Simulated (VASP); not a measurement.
# CdTe (F-43m) in VASP: notebook

The runs below take CdTe through G0W0 quasiparticle levels, with LDA, PBE.

Everything below comes from runs of VASP 6.6.1. Logs are shortened: lines on timing, memory, paths and dates and some standing lists are left out, and cuts for length are marked.

### Step 1. The cell of the first run

Symmetry: F-43m, No. 216, cubic system. The conventional cell has a = 6.560 Å, b = 6.560 Å, c = 6.560 Å, α = 90.00°, β = 90.00°, γ = 90.00°. Cd (site symmetry -43m) has 4 Te at 2.84 Å within 3.7 Å. Te (site symmetry -43m) has 4 Cd at 2.84 Å within 3.7 Å.

### Step 2. G0W0 quasiparticle levels, LDA

POSCAR reads:

```
CdTe
1.0
    0.0000000000      3.2799551172      3.2799551172
    3.2799551172      0.0000000000      3.2799551172
    3.2799551172      3.2799551172      0.0000000000
Cd Te
1 1
Direct
    0.0000000000      0.0000000000      0.0000000000
    0.2500000000      0.2500000000      0.2500000000
```

INCAR.step1 reads:

```
SYSTEM = CdTe
ALGO = Normal
EDIFF = 1E-8
ENCUT = 500
ISMEAR = 0
LASPH = .TRUE.
LCHARG = .FALSE.
LREAL = .FALSE.
LWAVE = .TRUE.
NELM = 80
PREC = Accurate
SIGMA = 0.01
```

INCAR.step2 reads:

```
SYSTEM = CdTe
ALGO = Exact
EDIFF = 1E-8
ENCUT = 500
ISMEAR = 0
ISTART = 1
LASPH = .TRUE.
LCHARG = .FALSE.
LOPTICS = .TRUE.
LREAL = .FALSE.
LWAVE = .TRUE.
NBANDS = 99
NELM = 1
PREC = Accurate
SIGMA = 0.01
```

INCAR.step3 reads:

```
SYSTEM = CdTe
ALGO = EVGW0
EDIFF = 1E-8
ENCUT = 500
ENCUTGW = 60.0
ISMEAR = 0
ISTART = 1
LASPH = .TRUE.
LCHARG = .FALSE.
LREAL = .FALSE.
LWAVE = .FALSE.
NBANDS = 99
NBANDSGW = 17
NELMGW = 1
NOMEGA = 48
PREC = Accurate
PRECFOCK = Fast
SIGMA = 0.01
```

KPOINTS reads:

```
k-points
0
G
  2 2 2
  0 0 0
```

Potentials or basis: VASP PAW LDA potentials, release 64 (Cd_GW, Te_GW).

The run is started by

```console
cat potpaw_LDA.64/Cd_GW/POTCAR potpaw_LDA.64/Te_GW/POTCAR > POTCAR
cp INCAR.step1 INCAR
mpirun -np 1 vasp_std > vasp.out
cp INCAR.step2 INCAR
mpirun -np 1 vasp_std > vasp.out
cp INCAR.step3 INCAR
mpirun -np 1 vasp_std > vasp.out
```

OUTCAR:

```text
SYSTEM = CdTe
   EDIFF = 1E-8
   ENCUT = 500
   ENCUTGW = 60.0
   ISMEAR = 0
   ISTART = 1
   LASPH = .TRUE.
   LREAL = .FALSE.
   NELMGW = 1
   PREC = Accurate
   PRECFOCK = Fast

 ion  position               nearest neighbor table
   1  0.000  0.000  0.000-   2 2.84   2 2.84   2 2.84   2 2.84
   2  0.250  0.250  0.250-   1 2.84   1 2.84   1 2.84   1 2.84

  LATTYP: Found a face centered cubic cell.
 ALAT       =     6.5599102344

  Lattice vectors:

 A1 = (   0.0000000000,   3.2799551172,   3.2799551172)
 A2 = (   3.2799551172,   0.0000000000,   3.2799551172)
 A3 = (   3.2799551172,   3.2799551172,   0.0000000000)

Analysis of symmetry for initial positions (statically):
=====================================================================
 Subroutine PRICEL returns:
 Original cell was already a primitive cell.

 Routine SETGRP: Setting up the symmetry group for a
 face centered cubic supercell.

 Subroutine GETGRP returns: Found 24 space group operations
 (whereof 24 operations were pure point group operations)
 out of a pool of 48 trial point group operations.

The static configuration has the point symmetry T_d .

Analysis of symmetry for dynamics (positions and initial velocities):
=====================================================================
 Subroutine PRICEL returns:
 Original cell was already a primitive cell.

 Routine SETGRP: Setting up the symmetry group for a
 face centered cubic supercell.

 Subroutine GETGRP returns: Found 24 space group operations
 (whereof 24 operations were pure point group operations)
 out of a pool of 48 trial point group operations.

The dynamic configuration has the point symmetry T_d .

 Subroutine INISYM returns: Found 24 space group operations
 (whereof 24 operations are pure point group operations),
 and found     1 'primitive' translations

----------------------------------------------------------------------------------------

                                     Primitive cell

  volume of cell :      70.5722

  direct lattice vectors                    reciprocal lattice vectors
     0.000000000  3.279955117  3.279955117    -0.152441110  0.152441110  0.152441110
     3.279955117  0.000000000  3.279955117     0.152441110 -0.152441110  0.152441110
     3.279955117  3.279955117  0.000000000     0.152441110  0.152441110 -0.152441110

  length of vectors
     4.638557011  4.638557011  4.638557011     0.264035748  0.264035748  0.264035748

  position of ions in fractional coordinates (direct lattice)
     0.000000000  0.000000000  0.000000000
     0.250000000  0.250000000  0.250000000

  ion indices of the primitive-cell ions
   primitive index   ion index
                 1           1
                 2           2

----------------------------------------------------------------------------------------

 KPOINTS: k-points

Automatic generation of k-mesh.
 Grid dimensions read from file:
 generate k-points for:    2    2    2

 Generating k-lattice:

  Cartesian coordinates                     Fractional coordinates (reciprocal lattice)
    -0.076220555  0.076220555  0.076220555     0.500000000  0.000000000  0.000000000
     0.076220555 -0.076220555  0.076220555     0.000000000  0.500000000  0.000000000
     0.076220555  0.076220555 -0.076220555     0.000000000  0.000000000  0.500000000

  Length of vectors
     0.132017874  0.132017874  0.132017874

  Shift w.r.t. Gamma in fractional coordinates (k-lattice)
     0.000000000  0.000000000  0.000000000

 Subroutine IBZKPT returns following result:
 ===========================================

 Found      3 irreducible k-points:

 Following reciprocal coordinates:
            Coordinates               Weight
  0.000000  0.000000  0.000000      1.000000
  0.500000  0.000000  0.000000      4.000000
  0.500000  0.500000  0.000000      3.000000
   k-points           NKPTS =      3   k-points in BZ     NKDIM =      8   number of bands    NBANDS=     99
   number of dos      NEDOS =    301   number of ions     NIONS =      2
   total plane-waves  NPLWV =  46656
   dimension x,y,z NGX =    36 NGY =   36 NGZ =   36
   dimension x,y,z NGXF=    72 NGYF=   72 NGZF=   72
   ions per type =               1   1
   NGX,Y,Z   is equivalent  to a cutoff of  12.90, 12.90, 12.90 a.u.
   NGXF,Y,Z  is equivalent  to a cutoff of  25.80, 25.80, 25.80 a.u.
 SYSTEM =  CdTe
   PREC   = accura    normal or accurate (medium, high low for compatibility)
   ISTART =      1    job   : 0-new  1-cont  2-samecut
   ICHARG =      0    charge: 1-file 2-atom 10-const
   ISPIN  =      1    spin polarized calculation?
   LNONCOLLINEAR =      F non collinear calculations
   LSORBIT =      F    spin-orbit coupling
   LASPH  =      T    aspherical Exc in radial PAW
   ENCUT  =  500.0 eV  36.75 Ry    6.06 a.u.   8.46  8.46  8.46*2*pi/ulx,y,z
   NELM   =     60;   NELMIN=  2; NELMDL=  0     # of ELM steps
   EDIFF  = 0.1E-07   stopping-criterion for ELM
   LREAL  =      F    real-space projection
   EDIFFG = 0.1E-06   stopping-criterion for IOM
   NSW    =      0    number of steps for IOM
   IBRION =     -1    ionic relax: 0-MD 1-quasi-New 2-CG
   NFREE  =      0    steps in history (QN), initial steepest desc. (CG)
   ISIF   =      0    stress and relaxation
   ISYM   =      3    0-nonsym 1-usesym 2-fastsym
   POTIM  = 0.5000    time-step for ionic-motion
   TEBEG  =    0.0;   TEEND  =   0.0 temperature during run
   PSTRESS=    0.0 pullay stress
   NELECT =      18.0000    total number of electrons
   NUPDOWN=      -1.0000    fix difference up-down
   EMIN   =  10.00;   EMAX   =-10.00  energy-range for DOS
   EFERMI =   0.00;   METHOD = LEGACY
   ISMEAR =     0;   SIGMA  =   0.01  broadening in eV -4-tet -1-fermi 0-gaus
   EFERMI_NEDOS =   21; number of points for ismear=-14 and -15
   IALGO  =     38    algorithm
   IMIX   =      4    mixing-type and parameters
     AMIX     =   0.40;   BMIX     =  1.00
     AMIX_MAG =   1.60;   BMIX_MAG =  1.00
  volume/ion in A,a.u.               =      35.29       238.12
  Fermi-wavevector in a.u.,A,eV,Ry     =   1.038216  1.961944 14.665621  1.077893
  Thomas-Fermi vector in A             =   2.172690
   LORBIT       =      0    0 simple, 1 ext, 2 COOP (PROOUT), +10 PAW based schemes
   GGA     = CA    functional components
   LHFCALC =     T    Hartree Fock is set to
   PRECFOCK=fast      Normal, Fast or Accurate (Low or Medium for compatibility)
   ENCUT4O =  -1.0   cutoff for four orbital integrals eV
   NKREDX  =     1    reduce k-point grid by
   NKREDY  =     1    reduce k-point grid by
   NKREDZ  =     1    reduce k-point grid by
   AEXX    =    1.0000 exact exchange contribution
   HFSCREEN=    0.0000 screening length (either q_TF or 0.3 A-1)
   HFSCREENC=   0.0000 screening length for correlation (either q_TF or 0.3 A-1)
   ENCUTFOCK=  -1.0 apply spherical cutoff to Coloumb kernel
   IVDW    =     0    specifies the selected vdW correction
   LEPSILON=     F    determine dielectric tensor
   LRPA    =     F    only Hartree local field effects (RPA)
   LRPAFORCE           =     F    calculate RPA forces
   ENCUTGW             =  60.0    cutoff for response function in eV
   ENCUTGWSOFT         =  48.0    soft cutoff for Coulomb kernel in GW response function in eV
   ENCUTLF             =  -1.0    cutoff for local field effects
   NELMGW              =     1    number of iterations in solving QP/BSE equation
   NELMHF              =     1    number of iterations in the inner HF iteration
   NKREDLFX            =     1    NKREDLFY  =   1   NKREDLFZ  =   1
 non-spin polarized calculation
 Gauss-broadening in eV      SIGMA  =   0.01
  energy-cutoff  :      500.00
  volume of cell :       70.57
 maximum number of plane-waves:      1807
 NGX is ok and might be reduce to    36
  NGX = 18; NGY = 18; NGZ = 18
   NGX = 17   NGY = 17   NGZ = 17
 maximum number of plane-waves:        80
 NGX is ok and might be reduce to    14

 QP shifts <psi_nk| G(iteration)W_0 |psi_nk>: iteration 1
 for sc-GW calculations column KS-energies equals QP-energies in previous step
 and V_xc(KS)=  KS-energies - (<T + V_ion + V_H > + <T+V_H+V_ion>^1  + <V_x>^1)

 k-point   1 :       0.0000    0.0000    0.0000
  band No.  KS-energies  QP-energies   sigma(KS)   V_xc(KS)     V^pw_x(r,r')   Z            occupation Imag(sigma)

      1      -7.9594      -7.8212     -10.9793     -11.1816     -17.1201       0.6831       2.0000       1.0475
      2      -5.4992      -6.8914     -17.2511     -15.3215     -23.0540       0.7215       2.0000       0.3105
      3      -5.4992      -6.8914     -17.2511     -15.3215     -23.0540       0.7215       2.0000       0.3105
      4      -5.4992      -6.8914     -17.2511     -15.3215     -23.0540       0.7215       2.0000       0.3105
      5      -5.2865      -6.7129     -17.4930     -15.5145     -23.2051       0.7210       2.0000       0.2613
      6      -5.2865      -6.7129     -17.4930     -15.5145     -23.2051       0.7210       2.0000       0.2613
[... 9 lines left out ...]
     16      12.2712      12.6056      -8.5468      -8.9666      -3.7916       0.7966       0.0000      -0.2544
     17      12.6873      12.7663      -6.8589      -6.9563      -1.7618       0.8113       0.0000      -0.3709

 k-point   2 :       0.5000    0.0000    0.0000
  band No.  KS-energies  QP-energies   sigma(KS)   V_xc(KS)     V^pw_x(r,r')   Z            occupation Imag(sigma)

      1      -7.5952      -7.6700     -12.1000     -11.9889     -18.1156       0.6734       2.0000       0.8472
      2      -5.4462      -6.8510     -17.3221     -15.3803     -23.1078       0.7235       2.0000       0.3032
      3      -5.4462      -6.8510     -17.3221     -15.3803     -23.1078       0.7235       2.0000       0.3032
      4      -5.2775      -6.7115     -17.5156     -15.5384     -23.2378       0.7253       2.0000       0.2638
      5      -5.2775      -6.7115     -17.5156     -15.5384     -23.2378       0.7253       2.0000       0.2638
      6      -4.9109      -6.1691     -16.8197     -15.1295     -22.4138       0.7444       2.0000       0.3565
[... 9 lines left out ...]
     16      13.0206      13.4064      -8.2443      -8.7336      -3.1242       0.7884       0.0000      -0.3413
     17      13.8651      14.4547      -8.4798      -9.2402      -3.1866       0.7754       0.0000      -0.3739

 k-point   3 :       0.5000    0.5000    0.0000
  band No.  KS-energies  QP-energies   sigma(KS)   V_xc(KS)     V^pw_x(r,r')   Z            occupation Imag(sigma)

      1      -7.4884      -7.6423     -12.5111     -12.2839     -18.5023       0.6776       2.0000       0.7954
      2      -5.3717      -6.7740     -17.2482     -15.3040     -22.9337       0.7213       2.0000       0.2740
      3      -5.3600      -6.7875     -17.4941     -15.5276     -23.2826       0.7259       2.0000       0.2973
      4      -5.3600      -6.7875     -17.4941     -15.5276     -23.2826       0.7259       2.0000       0.2973
      5      -5.2593      -6.6918     -17.5306     -15.5563     -23.2508       0.7256       2.0000       0.2594
      6      -4.7620      -5.9289     -16.4531     -14.9036     -21.9742       0.7530       2.0000       0.3855
[... 9 lines left out ...]
     16      14.4025      14.7941      -8.4942      -8.9896      -3.5321       0.7903       0.0000      -0.3206
     17      14.4025      14.7941      -8.4942      -8.9896      -3.5321       0.7903       0.0000      -0.3206
```

It took 2.2 min on 1 thread of AMD EPYC 7R13 (Zen 3), shared host; peak memory 0.57 GiB.

What came out:

```yaml
Band_gap_on_the_k_mesh_mean-field_level: 0.25 eV, direct
Quasiparticle_gap: 1.01 eV
Least_direct_quasiparticle_gap: 1.01 eV
```

Caveat: the k points lie up to 0.83 Å⁻¹ apart; screening cutoff and mesh are small and nothing is extrapolated, so the quasiparticle values aren't converged; spin-orbit coupling is left out, which moves the levels of the heavy elements.

[end of part 1 of 2]

Follow-up:

The output of one of the VASP runs behind these results (CdTe, GW on LDA, 2×2×2 mesh) holds a warning:

```
Automatic setting of frequency mesh for GW failed. Frequency mesh
properly not suitable for determining QP energies. Consider
increasing number of kpoints.
```

The frequency grid, with NOMEGA = 48 and OMEGAMAX left to VASP, is too coarse for a Kohn–Sham gap of 0.25 eV. The warning speaks of k-points, but it appears when OMEGAMAX/NOMEGA is more than about half the Kohn–Sham gap, and a denser frequency grid ends it on the same k mesh.

So the calculation was run again with these lines in the INCAR, all else as before:

```
NOMEGA = 272
OMEGAMAX = 30
```

The warning no longer appears. A third run, with NOMEGA = 416, tests whether that is enough.

|  | first run | second run | third run |
| --- | --- | --- | --- |
| quasiparticle gap (eV) | 1.01 | 1.00 | 1.00 |

Here the coarse grid did little harm: the three gaps lie within 0.01 eV. That could only be known by checking. The k mesh, the bands and the response cutoff are unchanged, so this says nothing about their convergence.

All runs used VASP 6.6.1, the later ones in a build with local bug fixes that don't change this comparison. The second took 44 s on one core of an Intel Xeon 6975P-C, on a shared host.
